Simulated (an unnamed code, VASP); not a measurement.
This is a calculation of SbW2 for VASP 6.6.1.

File INCAR:

```
SYSTEM = SbW2
  PREC = Accurate
  ENCUT = 600
  EDIFF = 1E-6
  ISMEAR = -1
  SIGMA = 0.05
  LREAL = .False.
  LASPH = .True.
  NELM = 100
  ALGO = Fast
  ISIF = 3
  LWAVE = .False.
  LCHARG = .False.
  GGA = RP
  IBRION = 2
  NSW = 60
  EDIFFG = -0.02
```

Contents of KPOINTS:

```
regular mesh
0
Gamma
  7 7 7
  0 0 0
```

Contents of POSCAR:

```
SbW2
1.0
    0.0000000000      3.1330100000      3.1330100000
    3.1330100000      0.0000000000      3.1330100000
    3.1330100000      3.1330100000      0.0000000000
Sb W
1 2
Direct
    0.5000000000      0.5000000000      0.5000000000
    0.2500000000      0.2500000000      0.2500000000
    0.7500000000      0.7500000000      0.7500000000
```

Potentials or basis: VASP PAW PBE potentials, release 64 (Sb, W_sv).

Command:

```sh
$ cat potpaw_PBE.64/Sb/POTCAR potpaw_PBE.64/W_sv/POTCAR > POTCAR
$ mpirun -np 1 vasp_std > vasp.out
```

**Question.** Set up the same calculation for the unnamed code. Potentials there: unnamed-code PAW.

**Answer.** As run (the cutoff follows the program's own potentials):

Contents of input.yaml:

```yaml
crystal:
  lattice:
    - [0.0, 3.13301, 3.13301]
    - [3.13301, 0.0, 3.13301]
    - [3.13301, 3.13301, 0.0]
  atoms:
    - { symbol: Sb, position: [0.5, 0.5, 0.5] }
    - { symbol: W, position: [0.25, 0.25, 0.25] }
    - { symbol: W, position: [0.75, 0.75, 0.75] }
hamiltonian:
  xc: rpbe
  pseudopotentials: { kind: paw }
kpoints:
  mp_grid: { grid: [7, 7, 7] }
scf:
  occupations: { method: fermi_dirac, width: 0.05 }
output:
  forces: true
  stress: true
  eigenvalues: true
relax:
  f_tol: 0.01
  max_steps: 40
  cell: { stress_tol: 0.05 }
```

Potentials or basis: unnamed-code PAW.

The run is started by

```bash
$ dft run input.yaml --threads 2 --pin off --max-ram 5632MiB --backend cpu --events-out ev --progress --plain --runs-dir out
```

Both were run:

|  | VASP | unnamed code | unnamed code less VASP |
| --- | --- | --- | --- |
| gap on the k mesh at the Fermi level, each at its own relaxed structure (eV) | none | none | - |
| relaxed volume (Å³/atom) | 20.83 | 20.82 | -0.012 |
| relaxed cell length with the largest relative difference (Å) | 4.454 | 4.453 | -0.0008 |
| energy change over the relaxation (meV/atom) | -3 | -2 | +0.2 |

A gap of «none» marks a metal or a gap that the smearing closes. The two sets of potentials don't hold the same shells in valence.

Caveats: the bands computed are all filled at some k points, so no gap is given (VASP); the PAW data sets were made with another functional, which shifts forces and pressure a little (VASP); the plane-wave basis is chosen anew once the cell has moved, so the energies of steps on either side of that aren't comparable (unnamed code); the PAW data sets come from PBE, with cores solved anew for the run's functional, which leaves a small shift of forces and pressure (unnamed code). Spin-orbit coupling is left out, which matters for the levels of Sb, W.

Cost of the runs:

- unnamed code: 4.4 s of wall time on 2 threads of an Intel Xeon Platinum 8488C (Sapphire Rapids), started by `dft run input.yaml --threads 2 --pin off --max-ram 5632MiB --backend cpu --events-out ev --progress --plain --runs-dir out`.

Each time is that of a single run on a shared host, so it is rough. The unnamed code's time covers its whole relaxation, of 5 steps. The unnamed code was a development build. These times show the scale of the cost.

Follow-up:

The output of the VASP run above holds a warning:

```
Your highest band is occupied at some k-points! Unless you are
performing a calculation for an insulator or semiconductor, without
unoccupied bands, you have included TOO FEW BANDS!! Please increase
the parameter NBANDS in file INCAR to ensure that the highest band
is unoccupied at all k-points. It is always recommended to include
a few unoccupied bands to accelerate the convergence of
molecular-dynamics runs (even for insulators or semiconductors),
since the presence of unoccupied bands improves wavefunction
prediction and helps to suppress 'band-crossings'.
```

With 20 bands the highest one wasn't always empty. A run without an empty band can't tell whether further states should be occupied, and if they should, its results are off.

The run was repeated with this line in the INCAR, and nothing else changed:

```
NBANDS = 28
```

The warning no longer appears.

|  | first run | second run |
| --- | --- | --- |
| relaxed volume per atom (Å³) | 20.83 | 20.83 |
| relaxed length of the first cell vector (Å) | 4.454 | 4.454 |

Here the values hardly move, which could only be known by checking.

Both runs used VASP 6.6.1, the later one in a build with local bug fixes that don't change this comparison.
